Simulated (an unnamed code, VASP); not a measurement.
# Cross-check of PtSe2 between VASP and the unnamed code

Aim: how closely do two programs agree when they are given the same cell, functional and k mesh? The cell is taken from a series of runs on this material, whose earlier steps may have relaxed, scaled, displaced or heated it; both programs get it as it stands.

Method: plane waves, with VASP 6.6.1 beside it; PBE, in the unnamed code.

## Step 1: The starting structure

The cell holds 3 atoms: 1 Pt and 2 Se. Its edges and angles: a = 3.636 Å, b = 3.720 Å, c = 29.927 Å, α = 90.0°, β = 90.0°, γ = 119.3°. Vacuum lies along c.

## Step 2: unnamed code: zone-centre phonons, PBE, pair 1

The unnamed code runs on its PAW soft_1 files.

Second derivatives magnify differences that forces hide, and they need a tight electronic threshold.

input.yaml

```yaml
crystal:
  lattice:
    - [3.6357108129, 0.0, 0.0]
    - [-1.8178554064, 3.2459978606, 0.0]
    - [0.0, 0.0, 29.9272]
  atoms:
    - { symbol: Pt, position: [0.0, 0.0, 0.3341441899] }
    - { symbol: Se, position: [0.329937302, 0.659874604, 0.3789153276] }
    - { symbol: Se, position: [0.670062698, 0.340125396, 0.2893730522] }
  periodic: [true, true, false]
kpoints:
  mp_grid: { grid: [9, 9, 1] }
hamiltonian:
  xc: pbe
  pseudopotentials: { kind: paw, paw: { folder: soft_1 } }
scf:
  occupations: { method: fixed }
output:
  eigenvalues: true
phonons:
  method: dfpt
```

Started as:

```sh
dft run input.yaml --threads 4 --pin off --max-ram 16384MiB --backend cpu --events-out ev --progress --plain --runs-dir out
```

Numbers of over 12 decimals in the logs are rounded to 6 here.

The program printed:

```text
Warning: crystal.symmetry: narrowed to the stabiliser of the run's FFT grids — unitary ops 4 → 2. A phonons.method: dfpt run fills in the rows of the dynamical matrix that it does not solve by its symmetry operations, which is exact only for operations that map its FFT grids onto themselves: filled in by any other, the frequencies could depend on the order in which like atoms are typed, or, by more than the grids' own error, on where the crystal sits among the grids' points. Excluded: 2 operations. The run can therefore solve more perturbations, solve them on more k-points, or both, and cost more. [rest of the remark cut]
Engine: dft, aarch64-unknown-linux-gnu
Pseudopotentials: kind: paw
Pseudopotential: Pt, paw, valence charge 18, recommended cutoff 420 eV (normal), soft_1/Pt.paw
Pseudopotential: Se, paw, valence charge 16, recommended cutoff 420 eV (normal), soft_1/Se.paw
Functional definition: PBE
  parameter kappa = 0.804
  parameter beta = 0.066725
  exchange = pbe_x(kappa = kappa, mu = beta*pi^2/3)
  correlation = pbe_c(beta = beta)
Crystal: 3 atoms, lattice volume = 353.186 Å³
Basis set: ecut = 420 eV, 6905 PW (Γ), exchange–correlation on 50×50×432 points (8 copies of the dense FFT grid, shifted against one another)
Bands: 30, of which v1, the nominal top of the filled ones, is band 25 counted from 1 (24 counted from 0)
Symmetry: 4 space group operations
k-points: 25 of 81 (irreducible under 2 space group operations, time reversal used)
Non-local potential: Pt, projectors of the file, l = 0: 3, l = 1: 2, l = 2: 2, l = 3: 1
Non-local potential: Se, projectors of the file, l = 0: 2, l = 1: 2, l = 2: 3, l = 3: 1
PAW form: soft (Blöchl's): semilocal exchange-correlation on the pseudo side does not see the compensation charge
PAW one-centre angular grid: Pt, 590 points (default); XC on 64 Gauss nodes
PAW one-centre angular grid: Se, 590 points (default); XC on 64 Gauss nodes
Initial density: superposition of atomic densities (neutral atoms: chi_scale 0, normalization atom)
Initial wavefunctions: pseudopotential atomic-orbital guess
Functional: x = pbe(κ = 0.804, μ = 0.219515), c = pbe(β = 0.066725)
SCF iter   1: F=—  HF=-23464.856737 eV  |F-HF|=—  |Δ(HF+E_count)|=         —  Δρ=3.40e-2  dr2=4.45e0  ethr=3.10e-3  ⟨swp⟩=6.2  Hψ=3135  notcnv=0  defer=74
preconditioner: auto → Resta (q_TF=auto, 1.970 Å⁻¹)  ε∞=2.0  [insulator: Δε(μ)=1.558 eV  Ē_g=9.327 eV  n_scr=24 (ndim 8)  ℏωp=9.3 eV  f_vac=0.785  ε∞_Penn≈2.0  vacuum switching on, ρ_ref=6.3e-3 e/Å³]
SCF iter   2: F=—  HF=-23464.670606 eV  |F-HF|=—  |Δ(HF+E_count)|=   1.86e-1  Δρ=2.12e-2  dr2=3.28e0  ethr=3.10e-3  ⟨swp⟩=4.3  Hψ=2084  notcnv=0  defer=75
SCF iter   3: F=—  HF=-23464.061869 eV  |F-HF|=—  |Δ(HF+E_count)|=   6.09e-1  Δρ=8.23e-3  dr2=9.40e-2  ethr=3.10e-3  ⟨swp⟩=3.0  Hψ=1470  notcnv=0  defer=75
SCF iter   4: F=—  HF=-23464.045979 eV  |F-HF|=—  |Δ(HF+E_count)|=   1.59e-2  Δρ=7.27e-4  dr2=8.35e-4  ethr=1.88e-4  ⟨swp⟩=3.1  Hψ=1493  notcnv=0  defer=75
SCF iter   5: F=—  HF=-23464.045947 eV  |F-HF|=—  |Δ(HF+E_count)|=   3.25e-5  Δρ=2.24e-4  dr2=1.46e-4  ethr=1.67e-6  ⟨swp⟩=3.7  Hψ=1692  notcnv=0  defer=75
SCF iter   6: F=—  HF=-23464.046005 eV  |F-HF|=—  |Δ(HF+E_count)|=   5.78e-5  Δρ=7.39e-5  dr2=2.25e-5  ethr=2.92e-7  ⟨swp⟩=4.0  Hψ=1858  notcnv=0  defer=75
SCF iter   7: F=—  HF=-23464.046005 eV  |F-HF|=—  |Δ(HF+E_count)|=   7.84e-7  Δρ=1.91e-5  dr2=1.61e-6  ethr=4.51e-8  ⟨swp⟩=2.6  Hψ=1380  notcnv=0  defer=75
SCF iter   8: F=—  HF=-23464.046105 eV  |F-HF|=—  |Δ(HF+E_count)|=   9.98e-5  Δρ=5.34e-6  dr2=6.65e-8  ethr=3.22e-9  ⟨swp⟩=3.1  Hψ=1673  notcnv=0  defer=75
SCF iter   9: F=—  HF=-23464.046105 eV  |F-HF|=—  |Δ(HF+E_count)|=   1.19e-7  Δρ=2.27e-6  dr2=2.35e-8  ethr=1.33e-10  ⟨swp⟩=3.5  Hψ=1653  notcnv=0  defer=75
SCF iter  10: F=—  HF=-23464.046105 eV  |F-HF|=—  |Δ(HF+E_count)|=   1.64e-9  Δρ=2.36e-7  dr2=1.49e-10  ethr=4.69e-11  ⟨swp⟩=3.2  Hψ=1334  notcnv=0  defer=75
SCF iter  11: F=-23464.046105 eV  HF=-23464.046105 eV  |F-HF|=7.28e-11  |Δ(HF+E_count)|=   1.34e-9  Δρ=5.67e-8  dr2=1.56e-11  ethr=1.00e-12  ⟨swp⟩=27.1  Hψ=7487  notcnv=0
SCF 1 converged in 11 iterations: F = -23464.046105 eV  dr2 = 1.56e-11
  greatest PAW one-centre occupation: 1.000 electrons in one spin orbital (limit 2), on the Pt atom at site 0 (counted from 0), in its partial waves of l = 0
DFPT response loops at Γ: preconditioner auto → none (the input reference at scf.mixing.eps_inf says where Resta's filter doesn't serve); β = 0.50; Broyden in place of MSR1
SCF converged after 11 iterations
Free energy (F): -23464.046105 eV
Harris-Foulkes:  -23464.046105 eV  (|F-HF|=7.28e-11)
Internal energy: -23464.046105 eV  (E = F + TS)
E sigma→0 (E₀):  -23464.046105 eV
Fermi energy:    -5.489516 eV
--- Per-component energies (eV) ---
  E_band       = -1846.362677
  E_kinetic    = 816.451305
  E_local      = -124674.599999  (includes V_loc(G=0)·N_el)
  E_nonlocal   = -504.480811
  E_hartree    = 61831.420771
  E_xc         = -402.115149
  E_vxc        = -451.556548  (∫ρ·V_xc dr)
  E_paw        = -13744.466745  (= ΣΔE_a)
  E_vpaw       = -695.018285  (= ΣTr[D̂ρ^β])
  E_aug_tail   = 0.000376  (compensation charges beyond the density's cutoff)
  E_ewald      = 53213.744147
  E_smearing   = -0.000000  (= −TS)
  E_closure    = 0.000000  (closes the sum)
  Σ components = -23464.046105   (vs F -23464.046105, Δ=0.00e0)
--- Band table (eV; the first three rows and the last of 25) ---
  k-point 0: bands = [... 21 lower, -6.9858, -6.3600, -5.7145, -5.4895, -2.6931, -2.6732, -1.1405 (-1.1405°), -0.4285, ... 1 higher]
  k-point 1: bands = [... 21 lower, -7.3916, -6.1694, -5.7736, -5.4951, -3.4894, -2.8483, -0.7269 (-0.7272°), -0.2411, ... 1 higher]
  k-point 2: bands = [... 21 lower, -7.8990, -6.0847, -6.0043, -5.7171, -4.3014, -3.0559, -0.0190 (-0.0197°), 0.1409, ... 1 higher]
  k-point 24: bands = [... 21 lower, -7.6922, -7.3858, -6.9175, -5.9209, -4.2077, -3.3406, 0.3238 (0.3239°), 0.9889, ... 1 higher]
  ° read free of the cell's end (the report's vacuum.weakly_bound_levels)
--- Phonons (Γ-DFPT): 9 representative perturbations + reference, on 25 of 81 k-points (Σ response iterations 38) ---
  ASR residual: 1.623e-4 → 0.000e0 eV/Å²; symmetrization residual: 2.283e-5 eV/Å²
  The last average, over the group as it would stand without the narrowing to the FFT grids, took up to 3.970e-6 eV/Å² of the zone centre's force constants
  ASR residual per site (eV/Å²): 1.62e-4 7.56e-5 8.87e-5
  Γ frequencies (cm⁻¹): 0.00 0.00 0.00 170.18 172.81 199.98 218.13 223.38 223.89
  non-analytic LO–TO correction: not included (Born effective charges unavailable; polar crystals: no LO–TO splitting at Γ)
```

Run time: 68 s. Hardware: 4 threads of Arm Neoverse V2, shared host; peak memory 1.3 GiB.

(Part 1 of 3 ends here.)

[Lines on the potential files, build, host, timing and source positions are cut from VASP's logs without a mark.]

[Logs are printed without paths, hosts, clocks, repeated set-up lines and the standing remarks that a program may print on its own settings, such as how far it seeks lower states.]

[Hosts, paths, dates, database ids (printed as entryN), source tags and the programs' standing remarks are cut or masked in the printed files.]

[VASP runs that did not converge can be left out without a line of their own.]
